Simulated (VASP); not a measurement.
# Pr in VASP: single point with PBE

Aim: the single point of Pr with PBE.

All numbers are computed with VASP 6.6.1; they aren't measurements. Logs are shortened: lines on timing, memory, paths and dates and some standing lists are left out, and cuts for length are marked.

## 1. The cell of the first run

The cell holds a cluster in a box, 1 atom: a = 8.000 Å, b = 8.000 Å, c = 8.000 Å, α = 90.00°, β = 90.00°, γ = 90.00°.

## 2. Single point, PBE

INCAR reads:

```
SYSTEM = Pr
ALGO     = Normal         ! electronic algorithm
EDIFF    = 1E-6           ! SCF threshold, eV
ENCUT    = 520            ! plane-wave cutoff, eV
GGA      = PE             ! functional
GGA_COMPAT= .FALSE.      
ISIF     = 2              ! what is computed and relaxed
ISMEAR   = -1             ! smearing method
LASPH    = .TRUE.         ! aspherical terms in the spheres
LCHARG   = .TRUE.         ! write CHGCAR
LELF     = .TRUE.         ! ELF
LMAXMIX  = 6              ! l up to which the mixer works
LREAL    = .FALSE.        ! projectors in reciprocal space
LVHAR    = .TRUE.       
LWAVE    = .FALSE.        ! write WAVECAR
NBANDS   = 12             ! bands
NELM     = 200            ! most SCF steps
PREC     = Accurate       ! precision mode
SIGMA    = 0.1            ! smearing width, eV
```

KPOINTS reads:

```
k-points
0
G
  1 1 1
  0 0 0
```

POSCAR reads:

```
Pr
1.0
    8.0000000000      0.0000000000      0.0000000000
    0.0000000000      8.0000000000      0.0000000000
    0.0000000000      0.0000000000      8.0000000000
Pr
1
Direct
    0.5100000000      0.5200000000      0.4900000000
```

Potentials or basis: VASP PAW PBE potentials, release 64 (Pr).

On the command line:

```bash
$ cat potpaw_PBE.64/Pr/POTCAR > POTCAR
$ mpirun -np 1 vasp_gam > vasp.out
```

OUTCAR:

```text
SYSTEM = Pr
   EDIFF = 1E-6
   ENCUT = 520
   GGA = PE
   ISIF = 2
   ISMEAR = -1
   LASPH = .TRUE.
   LREAL = .FALSE.
   NELM = 200
   PREC = Accurate

 ion  position               nearest neighbor table
   1  0.510  0.520  0.490-

  LATTYP: Found a simple cubic cell.
 ALAT       =     8.0000000000

  Lattice vectors:

 A1 = (   8.0000000000,   0.0000000000,   0.0000000000)
 A2 = (   0.0000000000,   8.0000000000,   0.0000000000)
 A3 = (   0.0000000000,   0.0000000000,   8.0000000000)

Analysis of symmetry for initial positions (statically):
=====================================================================
 Subroutine PRICEL returns:
 Original cell was already a primitive cell.

 Routine SETGRP: Setting up the symmetry group for a
 simple cubic supercell.

 Subroutine GETGRP returns: Found 48 space group operations
 (whereof  2 operations were pure point group operations)
 out of a pool of 48 trial point group operations.

The static configuration has the point symmetry C_1h.
 The point group associated with its full space group is O_h .

Analysis of symmetry for dynamics (positions and initial velocities):
=====================================================================
 Subroutine PRICEL returns:
 Original cell was already a primitive cell.

 Routine SETGRP: Setting up the symmetry group for a
 simple cubic supercell.

 Subroutine GETGRP returns: Found 48 space group operations
 (whereof  2 operations were pure point group operations)
 out of a pool of 48 trial point group operations.

The dynamic configuration has the point symmetry C_1h.
 The point group associated with its full space group is O_h .

 Subroutine INISYM returns: Found 48 space group operations
 (whereof  2 operations are pure point group operations),
 and found     1 'primitive' translations

----------------------------------------------------------------------------------------

                                     Primitive cell

  volume of cell :     512.0000

  direct lattice vectors                    reciprocal lattice vectors
     8.000000000  0.000000000  0.000000000     0.125000000  0.000000000  0.000000000
     0.000000000  8.000000000  0.000000000     0.000000000  0.125000000  0.000000000
     0.000000000  0.000000000  8.000000000     0.000000000  0.000000000  0.125000000

  length of vectors
     8.000000000  8.000000000  8.000000000     0.125000000  0.125000000  0.125000000

  position of ions in fractional coordinates (direct lattice)
     0.510000000  0.520000000  0.490000000

  ion indices of the primitive-cell ions
   primitive index   ion index
                 1           1

----------------------------------------------------------------------------------------

 KPOINTS: k-points

Automatic generation of k-mesh.
 Grid dimensions read from file:
 generate k-points for:    1    1    1

 Generating k-lattice:

  Cartesian coordinates                     Fractional coordinates (reciprocal lattice)
     0.125000000  0.000000000  0.000000000     1.000000000  0.000000000  0.000000000
     0.000000000  0.125000000  0.000000000     0.000000000  1.000000000  0.000000000
     0.000000000  0.000000000  0.125000000     0.000000000  0.000000000  1.000000000

  Length of vectors
     0.125000000  0.125000000  0.125000000

  Shift w.r.t. Gamma in fractional coordinates (k-lattice)
     0.000000000  0.000000000  0.000000000

 Subroutine IBZKPT returns following result:
 ===========================================

 Found      1 irreducible k-points:

 Following reciprocal coordinates:
            Coordinates               Weight
  0.000000  0.000000  0.000000      1.000000
   k-points           NKPTS =      1   k-points in BZ     NKDIM =      1   number of bands    NBANDS=     12
   number of dos      NEDOS =    301   number of ions     NIONS =      1
   total plane-waves  NPLWV = 216000
   dimension x,y,z NGX =    60 NGY =   60 NGZ =   60
   dimension x,y,z NGXF=   120 NGYF=  120 NGZF=  120
   ions per type =               1
   NGX,Y,Z   is equivalent  to a cutoff of  12.47, 12.47, 12.47 a.u.
   NGXF,Y,Z  is equivalent  to a cutoff of  24.94, 24.94, 24.94 a.u.
 SYSTEM =  Pr
   PREC   = accura    normal or accurate (medium, high low for compatibility)
   ISTART =      0    job   : 0-new  1-cont  2-samecut
   ICHARG =      2    charge: 1-file 2-atom 10-const
   ISPIN  =      1    spin polarized calculation?
   LNONCOLLINEAR =      F non collinear calculations
   LSORBIT =      F    spin-orbit coupling
   LASPH  =      T    aspherical Exc in radial PAW
   ENCUT  =  520.0 eV  38.22 Ry    6.18 a.u.  14.87 14.87 14.87*2*pi/ulx,y,z
   NELM   =    200;   NELMIN=  2; NELMDL= -5     # of ELM steps
   EDIFF  = 0.1E-05   stopping-criterion for ELM
   LREAL  =      F    real-space projection
   EDIFFG = 0.1E-04   stopping-criterion for IOM
   NSW    =      0    number of steps for IOM
   IBRION =     -1    ionic relax: 0-MD 1-quasi-New 2-CG
   NFREE  =      0    steps in history (QN), initial steepest desc. (CG)
   ISIF   =      2    stress and relaxation
   ISYM   =      2    0-nonsym 1-usesym 2-fastsym
   POTIM  = 0.5000    time-step for ionic-motion
   TEBEG  =    0.0;   TEEND  =   0.0 temperature during run
   PSTRESS=    0.0 pullay stress
   NELECT =      13.0000    total number of electrons
   NUPDOWN=      -1.0000    fix difference up-down
   EMIN   =  10.00;   EMAX   =-10.00  energy-range for DOS
   EFERMI =   0.00;   METHOD = LEGACY
   ISMEAR =    -1;   SIGMA  =   0.10  broadening in eV -4-tet -1-fermi 0-gaus
   EFERMI_NEDOS =   21; number of points for ismear=-14 and -15
   IALGO  =     38    algorithm
   IMIX   =      4    mixing-type and parameters
     AMIX     =   0.40;   BMIX     =  1.00
     AMIX_MAG =   1.60;   BMIX_MAG =  1.00
  volume/ion in A,a.u.               =     512.00      3455.15
  Fermi-wavevector in a.u.,A,eV,Ry     =   0.481171  0.909281  3.150094  0.231525
  Thomas-Fermi vector in A             =   1.479120
   LORBIT       =      0    0 simple, 1 ext, 2 COOP (PROOUT), +10 PAW based schemes
   GGA     = PE    functional components
   LHFCALC =     F    Hartree Fock is set to
   AEXX    =    0.0000 exact exchange contribution
   IVDW    =     0    specifies the selected vdW correction
   LEPSILON=     F    determine dielectric tensor
   LRPA    =     F    only Hartree local field effects (RPA)
 non-spin polarized calculation
  energy-cutoff  :      520.00
  volume of cell :      512.00
 maximum number of plane-waves:      6903
 NGX is ok and might be reduce to    60
   NGX = 29   NGY = 29   NGZ = 29

 number of electron      13.0000000 magnetization

 Free energy of the ion-electron system (eV)
  ---------------------------------------------------
  ext. energy  EPLUGINS =         0.00000000
  ---------------------------------------------------
  free energy    TOTEN  =        -1.31841759 eV

  energy without entropy =       -0.61979920  energy(sigma->0) =       -0.96910840

 E-fermi :  -1.9688     XC(G=0):  -2.5801

 val. band max:       -3.0280699536   @ k =   0.0000   0.0000   0.0000
 cond. band min:      -1.9073848430   @ k =   0.0000   0.0000   0.0000
 fundamental gap:      1.1206851106
 Fermi energy:        -1.9687544735

 k-point     1 :       0.0000    0.0000    0.0000
  band No.  band energies     occupation
      1     -39.3032      2.00000
      2     -21.5976      2.00000
      3     -21.5976      2.00000
      4     -21.5976      2.00000
      5      -3.0281      1.99995
      6      -1.9074      0.70243
      7      -1.8628      0.51468
      8      -1.8628      0.51464
      9      -1.8627      0.51446
     10      -1.7763      0.25479
     11      -1.7760      0.25410
     12      -1.7718      0.24496

------------------------ aborting loop because EDIFF is reached ----------------------------------------

  FORCE on cell =-STRESS in cart. coord.  units (eV):
  Direction    XX          YY          ZZ          XY          YZ          ZX
  --------------------------------------------------------------------------------------
  -------------------------------------------------------------------------------------
  Total       -0.7323535     -0.7323535     -0.7323535     -0.0000000      0.0000000     -0.0000000
  in kB       -2.2917189     -2.2917189     -2.2917189     -0.0000000      0.0000000     -0.0000000
  external PRESSURE =      -2.2917189 kB  Pullay stress =       0.0000000 kB

 VOLUME and BASIS-vectors are now :
 -----------------------------------------------------------------------------
  energy-cutoff  :      520.00
  volume of cell :      512.00
      direct lattice vectors                 reciprocal lattice vectors
     8.000000000  0.000000000  0.000000000     0.125000000  0.000000000  0.000000000
     0.000000000  8.000000000  0.000000000     0.000000000  0.125000000  0.000000000
     0.000000000  0.000000000  8.000000000     0.000000000  0.000000000  0.125000000

 POSITION                                       TOTAL-FORCE (eV/Angst)
 -----------------------------------------------------------------------------------
      4.08000      4.16000      3.92000         0.000000      0.000000      0.000000
 -----------------------------------------------------------------------------------
    total drift:                               -0.000006      0.000004      0.000006

  FREE ENERGIE OF THE ION-ELECTRON SYSTEM (eV)
  ---------------------------------------------------
  free  energy   TOTEN  =        -1.3184175896 eV

  energy  without entropy=       -0.6197992011  energy(sigma->0) =       -0.96910840
```

Run time: 7.4 min. Hardware: 1 thread of Intel Xeon Platinum 8259CL at 2.50GHz (Skylake/Cascade Lake), shared host; peak memory 0.47 GiB.

What came out:

```
Free energy                     : -1.3184 eV
Gap between the frontier levels : zero (an odd number of electrons rules out a gap without spin polarisation)
```

Levels at points of the mesh, in eV from the Fermi level:
```
           k point  band 3  band 4  band 5  band 6  band 7  band 8
(0.00, 0.00, 0.00)  -19.63  -19.63   -1.06    0.06    0.11    0.11
```

Caveat: the highest band isn't always empty, so the run may have too few bands; spin-orbit coupling is left out, which moves the levels of the heavy elements; semilocal functionals describe open f shells poorly, which spoils levels, moments and volumes.

Checking the settings:

There is a warning in the output of the VASP run above:

```
Your highest band is occupied at some k-points! Unless you are
performing a calculation for an insulator or semiconductor, without
unoccupied bands, you have included TOO FEW BANDS!! Please increase
the parameter NBANDS in file INCAR to ensure that the highest band
is unoccupied at all k-points. It is always recommended to include
a few unoccupied bands to accelerate the convergence of
molecular-dynamics runs (even for insulators or semiconductors),
since the presence of unoccupied bands improves wavefunction
prediction and helps to suppress 'band-crossings'.
```

With 12 bands the highest one wasn't always empty. A run without an empty band can't tell whether further states should be occupied, and if they should, its results are off.

So the calculation was run again with this line in the INCAR, and nothing else changed:

```
NBANDS = 18
```

The warning no longer appears.

|  | first run | second run |
| --- | --- | --- |
| energy per atom, σ → 0 (eV) | -0.9691 | -0.9752 |

With the change the energy per atom falls by 0.0061 eV. As far as this setting goes, the second run's values are the better ones. The other settings and the input cell are as before, and weren't tested.

Both runs used VASP 6.6.1, the later one in a build with local bug fixes that don't change this comparison. The second took 34 s on one core of an Intel Xeon 6975P-C, on a shared host.
